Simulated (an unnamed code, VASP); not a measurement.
# Cross-check of Al between VASP and the unnamed code

One calculation is typed for both programs; each brings its own data sets. How far apart do they land? Of the first pair: The structure shown is the start of the unnamed-code relaxation below; VASP solves that cell, so the two are compared at the walk's first step.

Program: the unnamed code. Level of theory: plane waves, with VASP 6.6.1 beside it; single point at LDA and zone-centre phonons at LDA. Results are calculated unless marked as measured.

## (1) The structure

The cell holds 5 atoms: 5 Al. Cell: a = 2.749 Å, b = 2.749 Å, c = 39.960 Å, α = 90.0°, β = 90.0°, γ = 90.0°. It derives from Al. Vacuum lies along c.

## (2) the unnamed code: relaxation, LDA

The unnamed code runs on its PAW soft_1 files.

The two programs are compared at the cell with which this relaxation starts, whose forces are those of its first step.

File input.yaml:

```yaml
crystal:
  lattice:
    - [1.9435776447, 1.9435776447, 0.0]
    - [-1.9435776447, 1.9435776447, 0.0]
    - [0.0, 0.0, 39.96001232]
  atoms:
    - { symbol: Al, position: [0.0, 0.0, 0.1606570483] }
    - { symbol: Al, position: [0.5, 0.5, 0.2129459647] }
    - { symbol: Al, position: [0.0, 0.0, 0.2637636824] }
    - { symbol: Al, position: [0.5, 0.5, 0.3145814002] }
    - { symbol: Al, position: [0.0, 0.0, 0.3668703166] }
  periodic: [true, true, false]
kpoints:
  mp_grid: { grid: [12, 12, 1] }
hamiltonian:
  xc: lda
  pseudopotentials: { kind: paw, paw: { folder: soft_1 }, xc_functional: pbe }
scf:
  occupations: { method: methfessel_paxton, width: 0.2 }
output:
  forces: true
  stress: true
  eigenvalues: true
relax:
  adjacent_minimum: "off"
  f_tol: 0.001
  max_steps: 60
  cell: { stress_2d_tol: 0.002 }
```

Launch:

```
$ dft run input.yaml --threads 4 --pin off --max-ram 16384MiB --backend cpu --events-out ev --progress --plain --runs-dir out
```

Numbers of over 12 decimals in the logs are rounded to 6 here.

Output:

```text
Engine: dft, aarch64-unknown-linux-gnu
Pseudopotentials: kind: paw
Pseudopotential: Al, paw, valence charge 3, recommended cutoff 420 eV (normal), soft_1/Al.paw
Functional definition: SPW92
  exchange = slater_x
  correlation = pw_c
Crystal: 5 atoms, lattice volume = 301.897 Å³
Basis set: ecut = 420 eV, 6033 PW (Γ)
Bands: 13, of which v1, the nominal top of the filled ones, is band 8 counted from 1 (7 counted from 0)
Symmetry: 16 space group operations
Space group: P4/mmm (ITA 123), of the structure as read, at distance tolerance 6.7e-5 Å
k-points: 28 of 144
Non-local potential: Al, projectors of the file, l = 0: 2, l = 1: 2, l = 2: 1
PAW form: soft (Blöchl's): semilocal exchange-correlation on the pseudo side does not see the compensation charge
PAW frozen core: Al, regenerated for the run's functional, and the local potential with it (the file was generated under x = pbe(κ = 0.804, μ = 0.219515), c = pbe(β = 0.066725))
PAW one-centre angular grid: Al, 110 points (default); XC on 64 Gauss nodes
Initial density: superposition of atomic densities (neutral atoms: chi_scale 0, normalization atom)
Initial wavefunctions: pseudopotential atomic-orbital guess
Functional: x = slater, c = lda
SCF iter   1: F=—  HF=-2564.295804 eV  |F-HF|=—  |Δ(HF+E_count)|=         —  Δρ=1.46e-2  dr2=8.02e0  ethr=3.10e-3  ⟨swp⟩=11.1  Hψ=3921  notcnv=0
preconditioner: auto → LDOS  [metal: Δε(μ)=0.095 eV  Ē_g=7.055 eV  σ=0.200 eV  W_gap=0.37  n_scr=20 (ndim 8)  ℏωp=8.3 eV  f_vac=0.649  D(μ)=1.90/eV (n_scr^D=12)  β→1.0]
SCF iter   2: F=—  HF=-2563.479734 eV  |F-HF|=—  |Δ(HF+E_count)|=   8.16e-1  S|Δr|=    0.00e0  Δρ=8.33e-3  dr2=1.66e0  ethr=3.10e-3  ⟨swp⟩=4.6  Hψ=1076  notcnv=0  defer=16
SCF iter   3: F=—  HF=-2563.340654 eV  |F-HF|=—  |Δ(HF+E_count)|=   1.39e-1  S|Δr|=    0.00e0  Δρ=1.36e-3  dr2=4.51e-2  ethr=3.10e-3  ⟨swp⟩=3.7  Hψ=806  notcnv=0  defer=16
SCF iter   4: F=—  HF=-2563.334940 eV  |F-HF|=—  |Δ(HF+E_count)|=   5.71e-3  S|Δr|=    0.00e0  Δρ=3.32e-4  dr2=3.85e-4  ethr=3.01e-4  ⟨swp⟩=2.4  Hψ=710  notcnv=0  defer=14
SCF iter   5: F=—  HF=-2563.335117 eV  |F-HF|=—  |Δ(HF+E_count)|=   1.76e-4  S|Δr|=    0.00e0  Δρ=7.72e-5  dr2=6.28e-5  ethr=2.57e-6  ⟨swp⟩=3.4  Hψ=771  notcnv=0  defer=14
SCF iter   6: F=—  HF=-2563.335118 eV  |F-HF|=—  |Δ(HF+E_count)|=   1.49e-6  S|Δr|=    0.00e0  Δρ=1.12e-5  dr2=8.89e-7  ethr=4.19e-7  ⟨swp⟩=1.9  Hψ=464  notcnv=0  defer=14
iter 7 did not close the SCF: its close was put off until two iterations running show no level that it waits for move by more than its bar (scf_convergence_deferred on its scf_iter line)
SCF iter   7: F=-2563.335119 eV  HF=-2563.335119 eV  |F-HF|=1.37e-8  |Δ(HF+E_count)|=   7.16e-7  S|Δr|=    0.00e0  Δρ=2.42e-6  dr2=3.00e-8  ethr=6.67e-10  ⟨swp⟩=17.0  Hψ=3413  notcnv=0
iter 8 did not close the SCF: its close was put off until two iterations running show no level that it waits for move by more than its bar (scf_convergence_deferred on its scf_iter line)
SCF iter   8: F=-2563.335119 eV  HF=-2563.335119 eV  |F-HF|=5.65e-9  |Δ(HF+E_count)|=   1.85e-8  S|Δr|=    0.00e0  Δρ=4.91e-7  dr2=7.72e-10  ethr=2.00e-10  ⟨swp⟩=4.1  Hψ=1553  notcnv=0
SCF iter   9: F=-2563.335119 eV  HF=-2563.335119 eV  |F-HF|=1.04e-10  |Δ(HF+E_count)|=   5.66e-9  S|Δr|=    0.00e0  Δρ=8.14e-8  dr2=1.97e-11  ethr=5.14e-12  ⟨swp⟩=2.8  Hψ=1424  notcnv=0
SCF 1 converged in 9 iterations: F = -2563.335119 eV  dr2 = 1.97e-11
  greatest PAW one-centre occupation: 0.489 electrons in one spin orbital (limit 2), on the Al atom at site 4 (counted from 0), in its partial waves of l = 0
relax step   1: F+E_penalty+E_count = -2563.33511911 eV  Δ(F+E_penalty+E_count) = +0.000e0 eV  max|allowed force component| = 7.031e-3 eV/Å  Δτ_max = 0.0000 Å  P = +0.031 N/m  Ω = 301.897 Å³  fix = [c, alpha, beta]  reactions: c +0.000 N/m  (9 SCF iters, dr2 threshold 1.00e-7 eV, accepted)
[...]
relax step   2: F+E_penalty+E_count = -2563.33512630 eV  Δ(F+E_penalty+E_count) = -7.191e-6 eV  max|allowed force component| = 4.592e-3 eV/Å  Δτ_max = 0.0057 Å  P = -0.017 N/m  Ω = 302.067 Å³  energy of the carried Pulay correction = -6.451e-6 eV  fix = [c, alpha, beta]  reactions: c +0.000 N/m  (6 SCF iters, dr2 threshold 3.09e-9 eV, accepted)
[...]
relax step   3: F+E_penalty+E_count = -2563.33514013 eV  Δ(F+E_penalty+E_count) = -1.383e-5 eV  max|allowed force component| = 1.038e-4 eV/Å  Δτ_max = 0.0023 Å  P = +0.001 N/m  Ω = 302.002 Å³  energy of the carried Pulay correction = -3.954e-6 eV  fix = [c, alpha, beta]  reactions: c +0.000 N/m  (6 SCF iters, dr2 threshold 1.32e-9 eV, accepted)
[...]
relax step   4: F+E_penalty+E_count = -2563.33514402 eV  Δ(F+E_penalty+E_count) = -3.895e-6 eV  max|allowed force component| = 1.066e-4 eV/Å  Δτ_max = 0.0000 Å  P = +0.001 N/m  Ω = 302.002 Å³  fix = [c, alpha, beta]  reactions: c +0.000 N/m  stress off target by 6.71e-4 N/m on what of the cell is left free  SCF on the basis re-selected at this cell (its energy is not comparable with the rows above)  (7 SCF iters)
basis re-selected at this cell: Δ(F+E_penalty+E_count) = -3.895e-6 eV, ΔP = +0.000 N/m vs the last step (what re-selecting the basis moved, of the pressure what is left beyond the Pulay correction that the steps carried, after the strain that the cell walked since its last selection, with what the two solves' SCF thresholds leave and, on support functions, any second-order correction that the steps lacked; it is no m [...]
SCF converged after 7 iterations
Stability not checked: this state was not tested for a lower state beside it, because cold or Methfessel-Paxton smearing, or corrected tetrahedra, fill the levels in a way that the test cannot read (fill_not_monotonic; see scf.lower_state_search)
Free energy (F): -2563.335144 eV
Harris-Foulkes:  -2563.335144 eV  (|F-HF|=5.46e-12)
Internal energy: -2563.330082 eV  (E = F + TS)
E sigma→0 (E₀):  -2563.333878 eV
Entropy (-TS):   -0.005062 eV (-1.012 meV/atom)
Fermi energy:    -4.385219 eV
--- Per-component energies (eV) ---
  E_band       = -129.127071
  E_kinetic    = 112.562842
  E_local      = -17637.287849  (includes V_loc(G=0)·N_el)
  E_nonlocal   = 54.474962
  E_hartree    = 8753.402637
  E_xc         = -186.129196
  E_vxc        = -146.243485  (∫ρ·V_xc dr)
  E_paw        = -2226.356435  (= ΣΔE_a)
  E_vpaw       = -19.438795  (= ΣTr[D̂ρ^β])
  E_aug_tail   = -0.000020  (compensation charges beyond the density's cutoff)
  E_ewald      = 8565.724395
  E_core_change = 0.278583  (= ΣΔE_core)
  E_smearing   = -0.005062  (= −TS)
  E_closure    = -0.000000  (closes the sum)
  Σ components = -2563.335144   (vs F -2563.335144, Δ=0.00e0)
--- Forces (eV/Å), atoms counted from 1 ---
  atom   1  Al    -0.00000000    -0.00000000     0.00001095
  atom   2  Al     0.00000000    -0.00000000    -0.00010658
  atom   3  Al     0.00000000    -0.00000000     0.00000000
  atom   4  Al     0.00000000    -0.00000000     0.00010658
  atom   5  Al     0.00000000    -0.00000000    -0.00001095
  max |Σ_I F_I| component: 6.62e-23 eV/Å
--- 2D stress c σ (N/m, compression-positive) ---
        0.000671      -0.000000       0.000000
        0.000000       0.000671       0.000000
        0.000000       0.000000       0.000000
  P = ½ c Tr σ = 0.0007 N/m
--- Band table (eV; the first three rows and the last of 28) ---
  k-point 0: bands = [... 4 lower, -8.8194, -6.9245, -3.9062, -1.7019 (-1.7020°), -0.4111 (-0.4186°), 0.2050, 0.6715, 1.2142, ... 1 higher]
  k-point 1: bands = [... 4 lower, -8.6877, -6.7989, -3.7822, -1.5770 (-1.5770°), -0.3130 (-0.3171°), -0.2085 (-0.2119°), 0.3236, 0.6455, ... 1 higher]
  k-point 2: bands = [... 4 lower, -8.2941, -6.4224, -3.4674, -2.5890, -1.8548, -1.1125 (-1.1125°), -0.4624 (-0.4624°), 0.1369, ... 1 higher]
  k-point 27: bands = [... 4 lower, -5.3131, -5.2526, -4.5958, -4.5958, -4.5899, -4.0473, -3.1986, -2.8641, ... 1 higher]
  ° read free of the cell's end (the report's vacuum.weakly_bound_levels)
--- Relaxed structure (3 steps of the walk, 3 accepted, 1 SCFs on fresh bases) ---
  F+E_penalty+E_count = -2563.33514402 eV   max|allowed force component| = 1.066e-4 eV/Å   (the final SCF, on the basis selected at the relaxed cell)
  cell:  # Å, volume = 302.0016 Å³
    - [1.943913, 1.943913, 0.0]
    - [-1.943913, 1.943913, 0.0]
    - [0.0, 0.0, 39.96001232]
  atoms:
    - { symbol: Al, position: [0, 0, 0.160742] }
    - { symbol: Al, position: [0.5, 0.5, 0.212980] }
    - { symbol: Al, position: [0, 0, 0.26376368244] }
    - { symbol: Al, position: [0.5, 0.5, 0.314547] }
    - { symbol: Al, position: [0, 0, 0.366785] }
```

The job ended after 11 s (4 threads of Arm Neoverse V1, shared host; peak memory 0.55 GiB).

In the SCF lines HF is the Harris–Foulkes energy and dr2 the Hartree energy of the density residual, in eV; the loop may stop once dr2 is under the threshold and the program's other checks hold. Hψ counts applications of the Hamiltonian.

## (3) VASP: single point, LDA, start cell, pair 1

The same cell, functional (in two slightly different forms), mesh and smearing now go to VASP, with its own data sets.

Lines of VASP's logs that name or quote its potential files are left out.

File INCAR:

```
SYSTEM = Al
PREC = Accurate
ENCUT = 400
EDIFF = 1E-06
NELM = 120
ISMEAR = 1
SIGMA = 0.2
LREAL = .FALSE.
ALGO = Normal
GGA = CA
NBANDS = 13
LORBIT = 11
LWAVE = .FALSE.
LCHARG = .FALSE.
ISIF = 2
LDIPOL = .TRUE.
IDIPOL = 3
DIPOL = 0.5 0.5 0.264
LVHAR = .TRUE.
LASPH = .TRUE.
GGA_COMPAT = .FALSE.
NELMDL = -8
KPAR = 2
```

File POSCAR:

```
Al
1.0
    1.9435780000      1.9435780000      0.0000000000
   -1.9435780000      1.9435780000      0.0000000000
    0.0000000000      0.0000000000     39.9600120000
Al
5
Direct
    0.0000000000      0.0000000000      0.1606570589
    0.5000000000      0.5000000000      0.2129459571
    0.0000000000      0.0000000000      0.2637636846
    0.5000000000      0.5000000000      0.3145814120
    0.0000000000      0.0000000000      0.3668703102
```

File KPOINTS:

```
Automatic mesh
0
Gamma
12 12 1
0 0 0
```

Potentials, in the order of the species: Al (LDA family, release 64).

Launch:

```
$ mpirun -np 2 vasp_std
```

Output:

```text
[banner, memory and clock lines left out]
running    2 mpi-ranks, on    1 nodes
 distrk:  each k-point on    1 cores,    2 groups
 distr:  one band on    1 cores,    1 groups

 POSCAR found type information on POSCAR Al
 POSCAR found :  1 types and       5 ions
 LDA part: xc-table for (Slater(with rela. corr.)+CA(PZ))
 , standard interpolation
 POSCAR, INCAR and KPOINTS ok, starting setup
 FFT: planning ... GRIDC
 FFT: planning ... GRID_SOFT
 FFT: planning ... GRID
 WAVECAR not read
 entering main loop
       N       E                     dE             d eps       ncg     rms          rms(c)
DAV:   1     0.491460213485E+02    0.49146E+02   -0.38966E+03   728   0.612E+02
DAV:   2    -0.183149941090E+02   -0.67461E+02   -0.61232E+02  1100   0.124E+02
DAV:   3    -0.206820648278E+02   -0.23671E+01   -0.22814E+01   925   0.254E+01
DAV:   4    -0.207679858146E+02   -0.85921E-01   -0.85748E-01  1131   0.626E+00
DAV:   5    -0.207715903918E+02   -0.36046E-02   -0.36039E-02  1166   0.109E+00
DAV:   6    -0.207717114471E+02   -0.12106E-03   -0.12105E-03  1291   0.173E-01
DAV:   7    -0.207717180860E+02   -0.66389E-05   -0.66389E-05  1181   0.287E-02
DAV:   8    -0.207717184924E+02   -0.40642E-06   -0.40598E-06  1008   0.646E-03    0.355E+00
DAV:   9    -0.201636080825E+02    0.60811E+00   -0.30831E+00   784   0.900E+00    0.221E+00
DAV:  10    -0.199789792675E+02    0.18463E+00   -0.81472E-01   828   0.592E+00    0.129E+00
DAV:  11    -0.199084432335E+02    0.70536E-01   -0.22392E-01   876   0.227E+00    0.344E-01
DAV:  12    -0.199077673722E+02    0.67586E-03   -0.15545E-02   922   0.701E-01    0.256E-01
DAV:  13    -0.199066592133E+02    0.11082E-02   -0.17711E-03   935   0.237E-01    0.157E-01
DAV:  14    -0.199047526291E+02    0.19066E-02   -0.20385E-03   868   0.180E-01    0.407E-02
[...]
DAV:  19    -0.199060748331E+02   -0.23730E-03   -0.23816E-05   792   0.137E-02    0.421E-03
DAV:  20    -0.199061015926E+02   -0.26760E-04   -0.15816E-06   731   0.545E-03    0.418E-03
DAV:  21    -0.199061838527E+02   -0.82260E-04   -0.56847E-06   684   0.634E-03    0.107E-03
DAV:  22    -0.199062049721E+02   -0.21119E-04   -0.88456E-07   653   0.269E-03    0.712E-04
DAV:  23    -0.199062215532E+02   -0.16581E-04   -0.98704E-07   628   0.232E-03    0.402E-04
DAV:  24    -0.199062241072E+02   -0.25540E-05   -0.49276E-08   643   0.891E-04    0.282E-04
DAV:  25    -0.199062259964E+02   -0.18893E-05   -0.54240E-08   552   0.653E-04    0.129E-04
DAV:  26    -0.199062265090E+02   -0.51259E-06   -0.85065E-09   552   0.356E-04
   1 F= -.19906227E+02 E0= -.19904568E+02  d E =-.497409E-02
```

OUTCAR, selected parts (step 3):

```text
ion  position               nearest neighbor table
   1  0.000  0.000  0.161-   2 2.85   2 2.85   2 2.85   2 2.85
   2  0.500  0.500  0.213-   3 2.81   3 2.81   3 2.81   3 2.81   1 2.85   1 2.85   1 2.85   1 2.85

  LATTYP: Found a simple tetragonal cell.
 ALAT       =     2.7486343671
 C/A-ratio  =    14.5381330008

 Subroutine GETGRP returns: Found 16 space group operations
 (whereof  8 operations were pure point group operations)

The static configuration has the point symmetry C_4v.
 The point group associated with its full space group is D_4h.

 Found     28 irreducible k-points:

   k-points           NKPTS =     28   k-points in BZ     NKDIM =     28   number of bands    NBANDS=     13

   dimension x,y,z NGX =    18 NGY =   18 NGZ =  270
   dimension x,y,z NGXF=    36 NGYF=   36 NGZF=  540

   ENCUT  =  400.0 eV  29.40 Ry    5.42 a.u.   4.48  4.48 65.16*2*pi/ulx,y,z

   NELECT =      15.0000    total number of electrons

 k-points in reciprocal lattice and weights: Automatic mesh
   0.00000000  0.00000000  0.00000000       0.007
   0.08333333  0.00000000  0.00000000       0.028
   0.16666667  0.00000000  0.00000000       0.028
   0.25000000  0.00000000  0.00000000       0.028
   0.33333333  0.00000000  0.00000000       0.028
   0.41666667  0.00000000  0.00000000       0.028
   0.50000000  0.00000000  0.00000000       0.014
   0.08333333  0.08333333  0.00000000       0.028
   0.16666667  0.08333333  0.00000000       0.056
[...]
0.50000000  0.41666667  0.00000000       0.028
   0.50000000  0.50000000  0.00000000       0.007

 dipolmoment           0.000000      0.000000      0.000003 electrons x Angstroem

 average (electrostatic) potential at core
       1 -79.6207       2 -79.6448       3 -79.5490       4 -79.6448       5 -79.6207

 E-fermi :  -1.0820

 k-point     1 :       0.0000    0.0000    0.0000
  band No.  band energies     occupation
    ...
      2     -11.2848      2.00000
      3      -9.8435      2.00000
      4      -7.9627      2.00000
      5      -5.5217      2.00000
      6      -3.6326      2.00000
      7      -0.6072     -0.00399
      8       1.6037     -0.00000
      9       2.8950     -0.00000
     10       3.3339      0.00000
     11       3.3722      0.00000
    ...

 k-point     2 :       0.0833    0.0000    0.0000
  band No.  band energies     occupation
    ...
      2     -11.1503      2.00000
      3      -9.7100      2.00000
      4      -7.8305      2.00000
      5      -5.3900      2.00000
      6      -3.5067      2.00000
      7      -0.4831     -0.00019
      8       1.7288     -0.00000
      9       2.9998      0.00000
     10       3.1090      0.00000
     11       3.4722      0.00000
    ...

 k-point     3 :       0.1667    0.0000    0.0000
  band No.  band energies     occupation
    ...
      2     -10.7473      2.00000
      3      -9.3105      2.00000
      4      -7.4349      2.00000
      5      -4.9964      2.00000
      6      -3.1294      2.00000
      7      -0.1669     -0.00000
      8       0.7257     -0.00000
      9       1.4631     -0.00000
     10       2.1944     -0.00000
     11       2.8569     -0.00000
    ...

  Total        0.0598608      0.0598608     -0.0281899      0.0000000     -0.0000000      0.0000000
  in kB        0.3176825      0.3176825     -0.1496047      0.0000000     -0.0000000      0.0000000
  external PRESSURE =       0.1619201 kB  Pullay stress =       0.0000000 kB

  energy-cutoff  :      400.00
  volume of cell :      301.90
      direct lattice vectors                 reciprocal lattice vectors
     1.943578000  1.943578000  0.000000000     0.257257491  0.257257491  0.000000000
    -1.943578000  1.943578000  0.000000000    -0.257257491  0.257257491  0.000000000
     0.000000000  0.000000000 39.960012000     0.000000000  0.000000000  0.025025018

 POSITION                                       TOTAL-FORCE (eV/Angst)
 -----------------------------------------------------------------------------------
      0.00000      0.00000      6.41986         0.000000      0.000000      0.003824
      0.00000      1.94358      8.50932        -0.000000     -0.000000     -0.003130
      0.00000      0.00000     10.54000        -0.000000     -0.000000     -0.000000
      0.00000      1.94358     12.57068         0.000000      0.000000      0.003130
      0.00000      0.00000     14.66014        -0.000000     -0.000000     -0.003824
 -----------------------------------------------------------------------------------
    total drift:                               -0.000000      0.000000      0.000023

  FREE ENERGIE OF THE ION-ELECTRON SYSTEM (eV)
  ---------------------------------------------------
  free  energy   TOTEN  =       -19.9062265090 eV

  energy  without entropy=      -19.9012524174  energy(sigma->0) =      -19.90456848

 vacuum level on the upper side and lower side of the slab         3.314         3.314

 total charge
# of ion       s       p       d       tot
------------------------------------------
    1        0.480   0.322   0.000   0.801
    2        0.435   0.374   0.000   0.809
    3        0.438   0.377   0.000   0.814
    4        0.435   0.374   0.000   0.809
    5        0.480   0.322   0.000   0.801
--------------------------------------------------
tot          2.266   1.768   0.000   4.034

[... 3 further parts left out ...]
```

The run ends at a pressure of 0.02 GPa, with forces up to 0.0038 eV/Å.

## (4) Side by side

Known differences besides the potentials themselves: the two LDA forms differ slightly; the unnamed code cuts the interaction across the vacuum, VASP repeats the sheet with a dipole correction; the cutoff is 420 eV in the unnamed code and 400 eV in VASP; VASP's log shows a relativistic correction to its local exchange, the unnamed code's none. Total energies have different zeros and are not compared.

At this near-relaxed geometry the largest component of a force difference is 3 meV/Å. With vacuum in the cell, a pressure given here is an average over mostly empty space and none of the material.

## (5) the unnamed code: relaxation, LDA

The two programs are compared at the cell with which this relaxation starts, whose forces are those of its first step.

The structure compared here is the start of the unnamed-code relaxation; VASP solves that cell, so the two are compared at the walk's first step.

File input.yaml:

```yaml
crystal:
  lattice:
    - [2.02, 2.02, 0.0]
    - [-2.02, 2.02, 0.0]
    - [0.0, 0.0, 21.08]
  atoms:
    - { symbol: Al, position: [0.0, 0.0, 0.308349] }
    - { symbol: Al, position: [0.5, 0.5, 0.404175] }
    - { symbol: Al, position: [0.0, 0.0, 0.5] }
    - { symbol: Al, position: [0.5, 0.5, 0.595825] }
    - { symbol: Al, position: [0.0, 0.0, 0.691651] }
  periodic: [true, true, false]
kpoints:
  mp_grid: { grid: [12, 12, 1] }
hamiltonian:
  xc: lda
  pseudopotentials: { kind: paw, paw: { folder: soft_1 }, xc_functional: pbe }
scf:
  occupations: { method: gaussian, width: 0.1 }
output:
  forces: true
  stress: true
  eigenvalues: true
  write_density: true
  write_potential: true
  elf: true
  volumetric_format: npy
relax:
  adjacent_minimum: "off"
  f_tol: 0.005
  max_steps: 80
  cell: { stress_2d_tol: 0.02 }
```

Launch:

```
$ dft run input.yaml --threads 4 --pin off --max-ram 16384MiB --backend cpu --events-out ev --progress --plain --runs-dir out
```

Output:

```text
[...]
cell:  # Å, volume = 301.8974 Å³
    - [1.943578, 1.943578, 0.0]
    - [-1.943578, 1.943578, 0.0]
    - [0.0, 0.0, 39.960012]
  atoms:
    - { symbol: Al, position: [0, 0, 0.160657] }
    - { symbol: Al, position: [0.500000, 0.500000, 0.212946] }
    - { symbol: Al, position: [0, 0, 0.263764] }
    - { symbol: Al, position: [0.500000, 0.500000, 0.314581] }
    - { symbol: Al, position: [0, 0, 0.366870] }
[key lines of the parts left out:]
SCF converged after 7 iterations
Free energy (F): -2563.338771 eV
Fermi energy:    -4.390542 eV
P = ½ c Tr σ = -0.0004 N/m
```

The job ended after 28 s (4 threads of Arm Neoverse V1, shared host; peak memory 0.57 GiB).

[end of part 1 of 2]

[Lines on the potential files, build, host, timing and source positions are cut from VASP's logs without a mark.]

[Logs are printed without paths, hosts, clocks, repeated set-up lines and the standing remarks that a program may print on its own settings, such as how far it seeks lower states.]

[Hosts, paths, dates, database ids (printed as entryN), source tags and the programs' standing remarks are cut or masked in the printed files.]
